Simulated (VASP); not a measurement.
Set up this calculation in VASP 6.6.1, as the native input.

```yaml
Task: G0W0 quasiparticle levels
Functional: PBEsol
Potentials_or_basis: VASP PAW PBE potentials, release 64 (Sc_sv_GW, N_GW, Al_GW)
Cutoff: 500 eV
k_mesh: 4 × 4 × 4
Occupations: gaussian, width 0.01 eV
Spin: no spin polarisation
Dipole_correction: no
GW_scheme: G0W0
GW_iterations: 1
Cutoff_of_the_response_function: 60
Frequency_points: 48
Empty_bands: 104
Further_INCAR_settings: ALGO = EVGW0; EDIFF = 1e-08; NBANDS = 116
```

Crystal: ScAlN2.

```
CELL_PARAMETERS angstrom
3.04461 0.00000 0.00000
0.00000 3.04461 0.00000
0.00000 0.00000 4.31898
ATOMIC_POSITIONS crystal
Sc 0.00000 0.00000 0.00000
N 0.00000 0.00000 0.50000
N 0.50000 0.50000 0.00000
Al 0.50000 0.50000 0.50000
```

The input as run:

POSCAR

```
ScAlN2
1.0
    3.0446085499      0.0000000000      0.0000000000
    0.0000000000      3.0446085499      0.0000000000
    0.0000000000      0.0000000000      4.3189807773
Sc N Al
1 2 1
Direct
    0.0000000000      0.0000000000      0.0000000000
    0.0000000000      0.0000000000      0.5000000000
    0.5000000000      0.5000000000      0.0000000000
    0.5000000000      0.5000000000      0.5000000000
```

INCAR.step1

```
SYSTEM = ScAlN2
ALGO = Normal ; EDIFF = 1E-8
ENCUT = 500 ; GGA = PS
ISMEAR = 0 ; LASPH = .TRUE.
LCHARG = .FALSE. ; LREAL = .FALSE.
LWAVE = .TRUE. ; NELM = 100
PREC = Accurate ; SIGMA = 0.01
```

INCAR.step2

```
SYSTEM = ScAlN2
ALGO = Exact ; EDIFF = 1E-8
ENCUT = 500 ; GGA = PS
ISMEAR = 0 ; ISTART = 1
LASPH = .TRUE. ; LCHARG = .FALSE.
LOPTICS = .TRUE. ; LREAL = .FALSE.
LWAVE = .TRUE. ; NBANDS = 116
NELM = 1 ; PREC = Accurate
SIGMA = 0.01
```

INCAR.step3

```
SYSTEM = ScAlN2
ALGO = EVGW0 ; EDIFF = 1E-8
ENCUT = 500 ; ENCUTGW = 60.0
GGA = PS ; ISMEAR = 0
ISTART = 1 ; LASPH = .TRUE.
LCHARG = .FALSE. ; LREAL = .FALSE.
LWAVE = .FALSE. ; NBANDS = 116
NBANDSGW = 20 ; NELMGW = 1
NOMEGA = 48 ; PREC = Accurate
PRECFOCK = Fast ; SIGMA = 0.01
```

KPOINTS

```
k-points
0
G
  4 4 4
  0 0 0
```

Potentials or basis: VASP PAW PBE potentials, release 64 (Sc_sv_GW, N_GW, Al_GW).

Command:

```bash
$ cat potpaw_PBE.64/Sc_sv_GW/POTCAR potpaw_PBE.64/N_GW/POTCAR potpaw_PBE.64/Al_GW/POTCAR > POTCAR
$ cp INCAR.step1 INCAR
$ mpirun -np 1 vasp_std > vasp.out
$ cp INCAR.step2 INCAR
$ mpirun -np 1 vasp_std > vasp.out
$ cp INCAR.step3 INCAR
$ mpirun -np 1 vasp_std > vasp.out
```

Results of the run:

```yaml
Band_gap_on_the_k_mesh_mean-field_level: 0.57 eV, direct
Quasiparticle_gap: 1.63 eV
Least_direct_quasiparticle_gap: 1.63 eV
```

Caveat: the k points lie up to 0.52 Å⁻¹ apart; screening cutoff and mesh are small and nothing is extrapolated, so the quasiparticle values aren't converged.

Run time: 26 min on 1 thread of Intel Xeon 8259CL, on a shared host, peak memory 0.6 GiB.

A closer look at the VASP input:

The output of the VASP run above holds a warning:

```
Automatic setting of frequency mesh for GW failed. Frequency mesh
properly not suitable for determining QP energies. Consider
increasing number of kpoints.
```

The frequency grid, with NOMEGA = 48 and OMEGAMAX left to VASP, is too coarse for a Kohn–Sham gap of 0.57 eV. The warning speaks of k-points, but it appears when OMEGAMAX/NOMEGA is more than about half the Kohn–Sham gap, and a denser frequency grid ends it on the same k mesh.

The run was repeated with these lines in the INCAR, and nothing else changed:

```
NOMEGA = 128
OMEGAMAX = 30
```

The warning no longer appears. A third run, with NOMEGA = 224, tests whether that is enough.

|  | first run | second run | third run |
| --- | --- | --- | --- |
| quasiparticle gap (eV) | 1.63 | 1.44 | 1.39 |

The coarse grid made the gap 0.19 eV wider than the second run's. Refining further moves it by only 0.05 eV, so about 1.39 eV is the value to keep from these settings. The k mesh, the bands and the response cutoff are unchanged, so this says nothing about their convergence.

All runs used VASP 6.6.1, the later ones in a build with local bug fixes that don't change this comparison. The second took 5.6 min on one core of an Intel Xeon 6975P-C, on a shared host.
